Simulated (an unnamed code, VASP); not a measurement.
## Cross-check of As between VASP and the unnamed code

One calculation is typed for both programs; each brings its own data sets. How far apart do they land? The cell is taken from a series of runs on this material, whose earlier steps may have relaxed, scaled, displaced or heated it; both programs get it as it stands.

Method: plane waves, with VASP 6.6.1 beside it; PBE, in the unnamed code.

## (1) Set-up

The cell holds 2 atoms: 2 As. Cell: a = 3.498 Å, b = 3.498 Å, c = 26.580 Å, α = 90.0°, β = 90.0°, γ = 120.0°. Vacuum lies along c.

## (2) the unnamed code: zone-centre phonons, PBE, pair 1

The unnamed code runs on its PAW soft_1 files.

Second derivatives magnify differences that forces hide, and they need a tight electronic threshold.

File input.yaml:

```yaml
crystal:
  lattice:
    - [3.4980515778, 0.0, 0.0]
    - [-1.7490257889, 3.0294015301, 0.0]
    - [0.0, 0.0, 26.58]
  atoms:
    - { symbol: As, position: [0.3333333333, 0.6666666667, 0.4029423737] }
    - { symbol: As, position: [0.6666666667, 0.3333333333, 0.349503074] }
  periodic: [true, true, false]
kpoints:
  mp_grid: { grid: [9, 9, 1] }
hamiltonian:
  xc: pbe
  pseudopotentials: { kind: paw, paw: { folder: soft_1 } }
scf:
  occupations: { method: fixed }
output:
  eigenvalues: true
phonons:
  method: dfpt
```

Started as:

```console
$ dft run input.yaml --threads 4 --pin off --max-ram 16384MiB --backend cpu --events-out ev --progress --plain --runs-dir out
```

Numbers of over 12 decimals in the logs are rounded to 6 here.

The program printed:

```text
Warning: crystal.symmetry: narrowed to the stabiliser of the run's FFT grids — unitary ops 12 → 6. A phonons.method: dfpt run fills in the rows of the dynamical matrix that it does not solve by its symmetry operations, which is exact only for operations that map its FFT grids onto themselves: filled in by any other, the frequencies could depend on the order in which like atoms are typed, or, by more than the grids' own error, on where the crystal sits among the grids' points. Excluded: 6 operations. The run can therefore solve more perturbations, solve them on more k-points, or both, and cost more. [rest of the remark cut]
Engine: dft, x86_64-unknown-linux-gnu
Pseudopotentials: kind: paw
Pseudopotential: As, paw, valence charge 15, recommended cutoff 420 eV (normal), soft_1/As.paw
Functional definition: PBE
  parameter kappa = 0.804
  parameter beta = 0.066725
  exchange = pbe_x(kappa = kappa, mu = beta*pi^2/3)
  correlation = pbe_c(beta = beta)
Crystal: 2 atoms, lattice volume = 281.668 Å³
Basis set: ecut = 420 eV, 5459 PW (Γ), exchange–correlation on 48×48×360 points (8 copies of the dense FFT grid, shifted against one another)
Bands: 19, of which v1, the nominal top of the filled ones, is band 15 counted from 1 (14 counted from 0)
Symmetry: 12 space group operations
k-points: 25 of 81 (irreducible under 2 space group operations, time reversal used)
Non-local potential: As, projectors of the file, l = 0: 2, l = 1: 2, l = 2: 3, l = 3: 1
PAW form: soft (Blöchl's): semilocal exchange-correlation on the pseudo side does not see the compensation charge
PAW one-centre angular grid: As, 590 points (default); XC on 64 Gauss nodes
Initial density: superposition of atomic densities (neutral atoms: chi_scale 0, normalization atom)
Initial wavefunctions: pseudopotential atomic-orbital guess
Functional: x = pbe(κ = 0.804, μ = 0.219515), c = pbe(β = 0.066725)
iter 1 solved again at ethr=1.03e-3 eV; its pass at ethr=3.10e-3 eV (dr2=3.09e-1 eV) is discarded
SCF iter   1: F=—  HF=-9712.292480 eV  |F-HF|=—  |Δ(HF+E_count)|=         —  Δρ=1.13e-2  dr2=3.12e-1  ethr=1.03e-3  ⟨swp⟩=2.0  Hψ=3045  notcnv=0  defer=37
preconditioner: auto → none  [insulator: Δε(μ)=1.443 eV  Ē_g=9.811 eV  n_scr=14 (ndim 8)  ℏωp=7.0 eV  f_vac=0.785  ε∞_Penn≈1.5]
SCF iter   2: F=—  HF=-9712.241864 eV  |F-HF|=—  |Δ(HF+E_count)|=   5.06e-2  Δρ=5.31e-3  dr2=4.99e-2  ethr=1.03e-3  ⟨swp⟩=3.2  Hψ=670  notcnv=0  defer=46
SCF iter   3: F=—  HF=-9712.239203 eV  |F-HF|=—  |Δ(HF+E_count)|=   2.66e-3  Δρ=1.17e-3  dr2=4.44e-3  ethr=1.66e-4  ⟨swp⟩=3.6  Hψ=1037  notcnv=0  defer=48
SCF iter   4: F=—  HF=-9712.238043 eV  |F-HF|=—  |Δ(HF+E_count)|=   1.16e-3  Δρ=3.18e-4  dr2=8.08e-5  ethr=1.48e-5  ⟨swp⟩=4.8  Hψ=1114  notcnv=0  defer=48
SCF iter   5: F=—  HF=-9712.238077 eV  |F-HF|=—  |Δ(HF+E_count)|=   3.43e-5  Δρ=3.56e-5  dr2=1.23e-6  ethr=2.69e-7  ⟨swp⟩=2.5  Hψ=704  notcnv=0  defer=48
SCF iter   6: F=—  HF=-9712.238082 eV  |F-HF|=—  |Δ(HF+E_count)|=   4.73e-6  Δρ=2.28e-6  dr2=1.19e-8  ethr=4.10e-9  ⟨swp⟩=3.6  Hψ=1050  notcnv=0  defer=46
SCF iter   7: F=—  HF=-9712.238082 eV  |F-HF|=—  |Δ(HF+E_count)|=   1.52e-8  Δρ=8.11e-7  dr2=1.70e-9  ethr=3.98e-11  ⟨swp⟩=3.0  Hψ=951  notcnv=0  defer=46
SCF iter   8: F=-9712.238082 eV  HF=-9712.238082 eV  |F-HF|=1.46e-11  |Δ(HF+E_count)|=   1.12e-9  Δρ=2.10e-7  dr2=6.44e-11  ethr=1.00e-12  ⟨swp⟩=17.1  Hψ=5232  notcnv=0
SCF 1 converged in 8 iterations: F = -9712.238082 eV  dr2 = 6.44e-11
  greatest PAW one-centre occupation: 0.999 electrons in one spin orbital (limit 2), on the As atom at site 1 (counted from 0), in its partial waves of l = 2
DFPT response loops at Γ: preconditioner auto → none (the input reference at scf.mixing.eps_inf says where Resta's filter doesn't serve); β = 0.50; Broyden in place of MSR1
SCF converged after 8 iterations
Free energy (F): -9712.238082 eV
Harris-Foulkes:  -9712.238082 eV  (|F-HF|=1.46e-11)
Internal energy: -9712.238082 eV  (E = F + TS)
E sigma→0 (E₀):  -9712.238082 eV
Fermi energy:    -4.960291 eV
--- Per-component energies (eV) ---
  E_band       = -913.108548
  E_kinetic    = 193.521520
  E_local      = -47492.618466  (includes V_loc(G=0)·N_el)
  E_nonlocal   = -785.895752
  E_hartree    = 23771.406266
  E_xc         = -140.163525
  E_vxc        = -146.469982  (∫ρ·V_xc dr)
  E_paw        = -4026.736807  (= ΣΔE_a)
  E_vpaw       = -224.458613  (= ΣTr[D̂ρ^β])
  E_aug_tail   = -0.000013  (compensation charges beyond the density's cutoff)
  E_ewald      = 18768.248694
  E_smearing   = -0.000000  (= −TS)
  E_closure    = 0.000000  (closes the sum)
  Σ components = -9712.238082   (vs F -9712.238082, Δ=0.00e0)
--- Band table (eV; the first three rows and the last of 25) ---
  k-point 0: bands = [... 11 lower, -12.6895, -6.1515, -4.9603, -4.9603, -2.7412, -1.4708, -1.4708, -0.5113]
  k-point 1: bands = [... 11 lower, -12.6313, -6.4270, -6.0508, -5.3512, -2.3214, -1.3353 (-1.3353°), -1.1078, -0.1927]
  k-point 2: bands = [... 11 lower, -12.6111, -8.2836, -6.0727, -5.8744, -3.2726, -0.6741 (-0.6741°), -0.6360, 0.2091]
  k-point 24: bands = [... 11 lower, -13.4786, -8.6974, -8.6671, -6.1362, -2.3559, -2.1751, -0.0782, 1.7179]
  ° read free of the cell's end (the report's vacuum.weakly_bound_levels)
--- Phonons (Γ-DFPT): 4 representative perturbations + reference, on 25 of 81 k-points (Σ response iterations 15) ---
  ASR residual: 2.774e-4 → 0.000e0 eV/Å²; symmetrization residual: 1.063e-5 eV/Å²
  The last average, over the group as it would stand without the narrowing to the FFT grids, took up to 5.329e-15 eV/Å² of the zone centre's force constants
  ASR residual per site (eV/Å²): 2.74e-4 2.77e-4
  Γ frequencies (cm⁻¹): 0.00 0.00 0.00 245.20 245.20 314.38
  non-analytic LO–TO correction: not included (Born effective charges unavailable; polar crystals: no LO–TO splitting at Γ)
```

Elapsed: 11 s, on 4 threads of Intel Xeon Platinum 8488C (Sapphire Rapids), shared host; peak memory 0.93 GiB.

## (3) VASP: zone-centre phonons, PBE, pair 1

The same cell, functional and mesh now go to VASP, with its own data sets.

Lines of VASP's logs that name or quote its potential files are left out.

File INCAR:

```
SYSTEM = As
PREC = Accurate
ENCUT = 500
EDIFF = 1E-08
NELM = 120
ISMEAR = 0
SIGMA = 0.01
LREAL = .FALSE.
ALGO = Normal
GGA = PE
NBANDS = 11
LORBIT = 11
LWAVE = .FALSE.
LCHARG = .FALSE.
ISIF = 2
LDIPOL = .TRUE.
IDIPOL = 3
DIPOL = 0.5 0.5 0.376
LVHAR = .TRUE.
IBRION = 8
LASPH = .TRUE.
GGA_COMPAT = .FALSE.
EFERMI = MIDGAP
NELMDL = -8
KPAR = 2
```

File POSCAR:

```
As
1.0
    3.4980515778      0.0000000000      0.0000000000
   -1.7490257889      3.0294015301      0.0000000000
    0.0000000000      0.0000000000     26.5800000000
As
2
Direct
    0.3333333333      0.6666666667      0.4029423737
    0.6666666667      0.3333333333      0.3495030740
```

File KPOINTS:

```
Automatic mesh
0
Gamma
9 9 1
0 0 0
```

The projector-augmented-wave data sets are As (PBE family, release 64).

Started as:

```console
$ mpirun -np 2 vasp_std
```

The program printed:

```text
[banner, memory and clock lines left out]
running    2 mpi-ranks, on    1 nodes
 distrk:  each k-point on    1 cores,    2 groups
 distr:  one band on    1 cores,    1 groups

 POSCAR found type information on POSCAR As
 POSCAR found :  1 types and       2 ions
 LDA part: xc-table for (Slater+PW92), standard interpolation
 POSCAR, INCAR and KPOINTS ok, starting setup
 FFT: planning ... GRIDC
 FFT: planning ... GRID_SOFT
 FFT: planning ... GRID
 WAVECAR not read
 entering main loop
       N       E                     dE             d eps       ncg     rms          rms(c)
DAV:   1     0.655274533430E+02    0.65527E+02   -0.27965E+03   264   0.571E+02
DAV:   2    -0.316322986122E+01   -0.68691E+02   -0.61805E+02   424   0.963E+01
DAV:   3    -0.926430649357E+01   -0.61011E+01   -0.60898E+01   369   0.392E+01
DAV:   4    -0.935865464749E+01   -0.94348E-01   -0.94299E-01   401   0.534E+00
DAV:   5    -0.935924897894E+01   -0.59433E-03   -0.59432E-03   368   0.409E-01
DAV:   6    -0.935925123354E+01   -0.22546E-05   -0.22545E-05   368   0.256E-02
DAV:   7    -0.935925126769E+01   -0.34150E-07   -0.34211E-07   395   0.266E-03
DAV:   8    -0.935925126794E+01   -0.24738E-09   -0.18322E-09   379   0.148E-04    0.346E+00
DAV:   9    -0.931329744502E+01    0.45954E-01   -0.25571E-02   316   0.802E-01    0.204E+00
DAV:  10    -0.928733125406E+01    0.25966E-01   -0.53109E-02   327   0.117E+00    0.129E-01
DAV:  11    -0.928716486304E+01    0.16639E-03   -0.15236E-03   344   0.226E-01    0.308E-02
DAV:  12    -0.928702309873E+01    0.14176E-03   -0.93696E-05   380   0.506E-02    0.225E-02
DAV:  13    -0.928690497029E+01    0.11813E-03   -0.19252E-04   319   0.530E-02    0.174E-02
DAV:  14    -0.928693915190E+01   -0.34182E-04   -0.75414E-06   388   0.135E-02    0.760E-03
[...]
DAV:  18    -0.928720907319E+01   -0.16935E-04   -0.10054E-06   381   0.257E-03    0.572E-04
DAV:  19    -0.928722198419E+01   -0.12911E-04   -0.39987E-07   357   0.184E-03    0.394E-04
DAV:  20    -0.928723082580E+01   -0.88416E-05   -0.43744E-07   315   0.150E-03    0.299E-04
DAV:  21    -0.928723166571E+01   -0.83991E-06   -0.10581E-08   392   0.404E-04    0.113E-04
DAV:  22    -0.928723269576E+01   -0.10300E-05   -0.28075E-08   330   0.378E-04    0.596E-05
DAV:  23    -0.928723275629E+01   -0.60538E-07    0.10599E-10   374   0.607E-05    0.234E-05
DAV:  24    -0.928723280849E+01   -0.52196E-07   -0.49506E-11   309   0.547E-05    0.139E-05
DAV:  25    -0.928723281264E+01   -0.41516E-08    0.47734E-10   286   0.107E-05
   1 F= -.92872328E+01 E0= -.92872328E+01  d E =0.000000E+00
 Linear response reoptimize wavefunctions to high precision
DAV:   1    -0.928723281475E+01   -0.21109E-08    0.48499E-10   314   0.839E-06
DAV:   2    -0.928723281468E+01    0.67985E-10    0.50677E-10   294   0.148E-06
 Linear response DOF=           2
 Linear response progress:
  Degree of freedom:   1/  2
       N       E                     dE             d eps       ncg     rms          rms(c)
RMM:   1    -0.381297673447E-01   -0.38130E-01    0.32132E-02  2212   0.104E+00
RMM:   2    -0.369539883720E-01    0.11758E-02   -0.18110E-03  1455   0.237E-01    0.575E-02
RMM:   3    -0.369272826187E-01    0.26706E-04   -0.58883E-05  1465   0.407E-02    0.337E-02
RMM:   4    -0.369509277322E-01   -0.23645E-04   -0.19737E-06  1561   0.274E-02    0.334E-03
RMM:   5    -0.369469812352E-01    0.39465E-05    0.17287E-06  1640   0.416E-03    0.945E-04
RMM:   6    -0.369439783078E-01    0.30029E-05   -0.56388E-07  1682   0.110E-03    0.281E-04
RMM:   7    -0.369430869968E-01    0.89131E-06    0.66825E-08  1694   0.463E-04    0.439E-05
RMM:   8    -0.369431572994E-01   -0.70303E-07    0.48927E-08  1772   0.744E-05    0.222E-05
RMM:   9    -0.369431262395E-01    0.31060E-07    0.86592E-09  1639   0.527E-05    0.306E-06
RMM:  10    -0.369431236855E-01    0.25540E-08    0.10488E-08  1795   0.875E-06    0.175E-06
 first order change of Fermi-energy  -0.14272E+01
 force on displaced ion       1 direction 1 :  -8.490  -0.003  -0.000
 Linear response progress:
  Degree of freedom:   2/  2
       N       E                     dE             d eps       ncg     rms          rms(c)
RMM:   1    -0.647284764048E-01   -0.64728E-01    0.27730E-02   610   0.938E-01
RMM:   2    -0.636066210873E-01    0.11219E-02   -0.12319E-03   486   0.207E-01    0.149E-01
RMM:   3    -0.613907127418E-01    0.22159E-02   -0.37705E-03   493   0.193E-01    0.912E-02
[... 3 lines left out ...]
RMM:   7    -0.610909624057E-01   -0.99161E-04   -0.22956E-06   498   0.704E-03    0.247E-03
RMM:   8    -0.611151585980E-01   -0.24196E-04   -0.13365E-06   504   0.345E-03    0.123E-03
RMM:   9    -0.611678318344E-01   -0.52673E-04   -0.24826E-06   506   0.434E-03    0.785E-04
RMM:  10    -0.611785380997E-01   -0.10706E-04   -0.16038E-06   528   0.282E-03    0.320E-04
RMM:  11    -0.611785365450E-01    0.15546E-08   -0.16070E-07   509   0.777E-04    0.199E-04
RMM:  12    -0.611745357558E-01    0.40008E-05   -0.38800E-07   531   0.111E-03    0.106E-04
RMM:  13    -0.611723210483E-01    0.22147E-05   -0.64153E-08   529   0.438E-04    0.772E-05
RMM:  14    -0.611704132963E-01    0.19078E-05   -0.37502E-08   531   0.319E-04    0.275E-05
RMM:  15    -0.611700269049E-01    0.38639E-06   -0.19395E-09   520   0.936E-05    0.202E-05
RMM:  16    -0.611699350464E-01    0.91859E-07    0.92975E-10   528   0.696E-05    0.156E-05
RMM:  17    -0.611703727068E-01   -0.43766E-06   -0.10569E-09   528   0.351E-05    0.584E-06
RMM:  18    -0.611706702721E-01   -0.29757E-06   -0.14578E-10   527   0.168E-05    0.281E-06
RMM:  19    -0.611708837472E-01   -0.21348E-06    0.11820E-08   503   0.874E-06    0.152E-06
RMM:  20    -0.611710461811E-01   -0.16243E-06    0.13519E-08   497   0.744E-06    0.894E-07
RMM:  21    -0.611710666826E-01   -0.20502E-07    0.15472E-08   427   0.270E-06    0.588E-07
RMM:  22    -0.611710848852E-01   -0.18203E-07   -0.15606E-09   429   0.283E-06    0.221E-07
RMM:  23    -0.611710916374E-01   -0.67523E-08   -0.83359E-10   428   0.248E-06    0.168E-07
 first order change of Fermi-energy   0.31720E+01
 force on displaced ion       1 direction 3 :   0.000  -0.000 -13.968
 Linear response finished
```

From OUTCAR (step 3):

```text
ion  position               nearest neighbor table
   1  0.333  0.667  0.403-   2 2.47   2 2.47   2 2.47
   2  0.667  0.333  0.350-   1 2.47   1 2.47   1 2.47

  LATTYP: Found a hexagonal cell.
 ALAT       =     3.4980515778
 C/A-ratio  =     7.5985157476

 Subroutine GETGRP returns: Found 12 space group operations
 (whereof  6 operations were pure point group operations)

The static configuration has the point symmetry C_3v.
 The point group associated with its full space group is D_3d.

 Found     12 irreducible k-points:

   k-points           NKPTS =     12   k-points in BZ     NKDIM =     12   number of bands    NBANDS=     11

   dimension x,y,z NGX =    28 NGY =   28 NGZ =  196
   dimension x,y,z NGXF=    56 NGYF=   56 NGZF=  392

   ENCUT  =  500.0 eV  36.75 Ry    6.06 a.u.   6.38  6.38 48.46*2*pi/ulx,y,z

   NELECT =      10.0000    total number of electrons

 k-points in reciprocal lattice and weights: Automatic mesh
   0.00000000  0.00000000  0.00000000       0.012
   0.11111111 -0.00000000  0.00000000       0.074
   0.22222222  0.00000000  0.00000000       0.074
   0.33333333  0.00000000  0.00000000       0.074
   0.44444444  0.00000000  0.00000000       0.074
   0.11111111  0.11111111  0.00000000       0.074
   0.22222222  0.11111111  0.00000000       0.148
   0.33333333  0.11111111  0.00000000       0.148
   0.44444444  0.11111111  0.00000000       0.074
   0.22222222  0.22222222  0.00000000       0.074
   0.33333333  0.22222222  0.00000000       0.148
   0.33333333  0.33333333  0.00000000       0.025

 dipolmoment           0.000000      0.000000      0.000000 electrons x Angstroem

 average (electrostatic) potential at core
       1 -58.0277       2 -58.0277

  Total        1.4861251      1.4861251      0.1356295      0.0000000      0.0000000     -0.0000000
  in kB        8.4533319      8.4533319      0.7714835      0.0000000      0.0000000     -0.0000000
  external PRESSURE =       5.8927158 kB  Pullay stress =       0.0000000 kB

  energy-cutoff  :      500.00
  volume of cell :      281.67
      direct lattice vectors                 reciprocal lattice vectors
     3.498051578  0.000000000  0.000000000     0.285873429  0.165049101  0.000000000
    -1.749025789  3.029401530  0.000000000     0.000000000  0.330098203  0.000000000
     0.000000000  0.000000000 26.580000000     0.000000000  0.000000000  0.037622272

 POSITION                                       TOTAL-FORCE (eV/Angst)
 -----------------------------------------------------------------------------------
     -0.00000      2.01960     10.71021         0.000000      0.000000      0.097129
      1.74903      1.00980      9.28979        -0.000000     -0.000000     -0.097129
 -----------------------------------------------------------------------------------
    total drift:                               -0.000000     -0.000000     -0.000001

 Eigenvectors and eigenvalues of the dynamical matrix
 ----------------------------------------------------

   1 f  =    9.546245 THz    59.980827 2PiTHz  318.428459 cm-1    39.480079 meV
             X         Y         Z           dx          dy          dz
     -0.000000  2.019601 10.710208     0.000000    0.000000    0.707107
      1.749026  1.009801  9.289792     0.000000    0.000000   -0.707107

   2 f  =    7.442408 THz    46.762027 2PiTHz  248.252002 cm-1    30.779312 meV
             X         Y         Z           dx          dy          dz
     -0.000000  2.019601 10.710208     0.707107    0.000000    0.000000
      1.749026  1.009801  9.289792    -0.707107    0.000000    0.000000

   3 f  =    7.442408 THz    46.762027 2PiTHz  248.252002 cm-1    30.779312 meV
             X         Y         Z           dx          dy          dz
     -0.000000  2.019601 10.710208     0.000000    0.707107    0.000000
      1.749026  1.009801  9.289792     0.000000   -0.707107   -0.000000

   4 f  =    0.000000 THz     0.000001 2PiTHz    0.000003 cm-1     0.000000 meV
             X         Y         Z           dx          dy          dz
     -0.000000  2.019601 10.710208     0.000000   -0.397225    0.584989
      1.749026  1.009801  9.289792     0.000000   -0.397225    0.584989

   5 f  =    0.000000 THz     0.000000 2PiTHz    0.000000 cm-1     0.000000 meV
             X         Y         Z           dx          dy          dz
     -0.000000  2.019601 10.710208     0.707107    0.000000    0.000000
      1.749026  1.009801  9.289792     0.707107    0.000000    0.000000

   6 f/i=    0.000000 THz     0.000000 2PiTHz    0.000002 cm-1     0.000000 meV
             X         Y         Z           dx          dy          dz
     -0.000000  2.019601 10.710208     0.000000    0.584989    0.397225
      1.749026  1.009801  9.289792     0.000000    0.584989    0.397225

 ELASTIC MODULI CONTR FROM IONIC RELAXATION (kBar)
 Direction    XX          YY          ZZ          XY          YZ          ZX
 --------------------------------------------------------------------------------
 XX         -30.2626     -9.8173    -55.9890     -0.0000    -29.9428     -0.0000
 YY          -9.8173    -30.2626    -55.9890      0.0000     29.9428      0.0000
 ZZ         -55.9890    -55.9890   -156.4259     -0.0000     -0.0000     -0.0000
 XY          -0.0000      0.0000     -0.0000    -10.2226     -0.0000    -30.6998
 YZ         -29.9428     29.9428     -0.0000     -0.0000    -87.7048     -0.0000
 ZX          -0.0000      0.0000     -0.0000    -30.6998     -0.0000    -92.1956
 --------------------------------------------------------------------------------

 vacuum level on the upper side and lower side of the slab         1.490         1.490
```

The gap is read on the k-mesh alone, so it is an upper bound where the band edges lie off the mesh. Energies printed during the response cycles are not total energies of the cell.

## (4) Side by side

Known differences besides the potentials themselves: fixed occupations in the unnamed code, narrow Gaussian smearing in VASP; the unnamed code cuts the interaction across the vacuum, VASP repeats the sheet with a dipole correction (LDIPOL); the data sets hold 30 valence electrons in the unnamed code (on its PAW soft_1 files) and 10 in VASP; the cutoff is 420 eV in the unnamed code and 500 eV in VASP. Total energies have different zeros and are not compared.

The two programs side by side:

| quantity | unnamed code | VASP | difference |
| --- | --- | --- | --- |
| optical mode 1 to 2 (cm⁻¹) | 245.2 | 248.3 | -1.23 % |
| optical mode 3 (cm⁻¹) | 314.4 | 318.4 | -1.27 % |

Modes are paired by rising frequency, not by their patterns, so a pair may set unlike modes beside each other; they are those without the splitting of longitudinal modes. Where the cell holds vacuum, a pressure given here is an average over it and none of the material.

## Rerun: the dipole correction in a response run

The input of VASP's phonon run in step 3 combines linear response (IBRION = 8) with the dipole correction (LDIPOL). VASP doesn't warn of that, but in this version the combination can spoil the modes that move atoms along the normal.

The rerun leaves the dipole correction out. Changes to INCAR:

```diff
-LDIPOL = .TRUE.
-IDIPOL = 3
-DIPOL = 0.5 0.5 0.376
-LVHAR = .TRUE.
```

Before and after:

| run | LDIPOL |
| --- | --- |
| first run | on |
| rerun | off |
| finite displacements | on |

The modes in cm⁻¹, with imaginary ones negative and each column sorted, so that a row need not be the same vibration throughout:

| no. | first run | rerun | finite displacements | unnamed code, unchanged |
| --- | --- | --- | --- | --- |
| 1 | 0.0 | 0.0 | 0.0 | 0.0 |
| 2 | 0.0 | 0.0 | 0.0 | 0.0 |
| 3 | 0.0 | 0.0 | 0.0 | 0.0 |
| 4 | 248.3 | 248.2 | 247.8 | 245.2 |
| 5 | 248.3 | 248.2 | 247.8 | 245.2 |
| 6 | 318.4 | 318.3 | 318.3 | 314.4 |

Finite displacements (IBRION = 6) are an independent check, and do work with the dipole correction. Row by row, the rerun and that check differ by at most 0.4 cm⁻¹. The first run was on 2 MPI ranks of Intel Xeon 6975P-C (Granite Rapids), shared host. The new runs used another build of VASP 6.6.1, on 2 MPI ranks of AMD EPYC (Zen 4) in a virtual machine, shared host.

Row by row, the first run and the rerun differ by at most 0.2 cm⁻¹. Row by row, the rerun and the unnamed code differ by at most 4.0 cm⁻¹. The other numbers above are still those of the first settings.

(Part 1 of 2 ends here.)

[Lines on the potential files, build, host, timing and source positions are cut from VASP's logs without a mark.]

[Logs are printed without paths, hosts, clocks, repeated set-up lines and the standing remarks that a program may print on its own settings, such as how far it seeks lower states.]

[Hosts, paths, dates, database ids (printed as entryN), source tags and the programs' standing remarks are cut or masked in the printed files.]

[VASP runs that did not converge can be left out without a line of their own.]
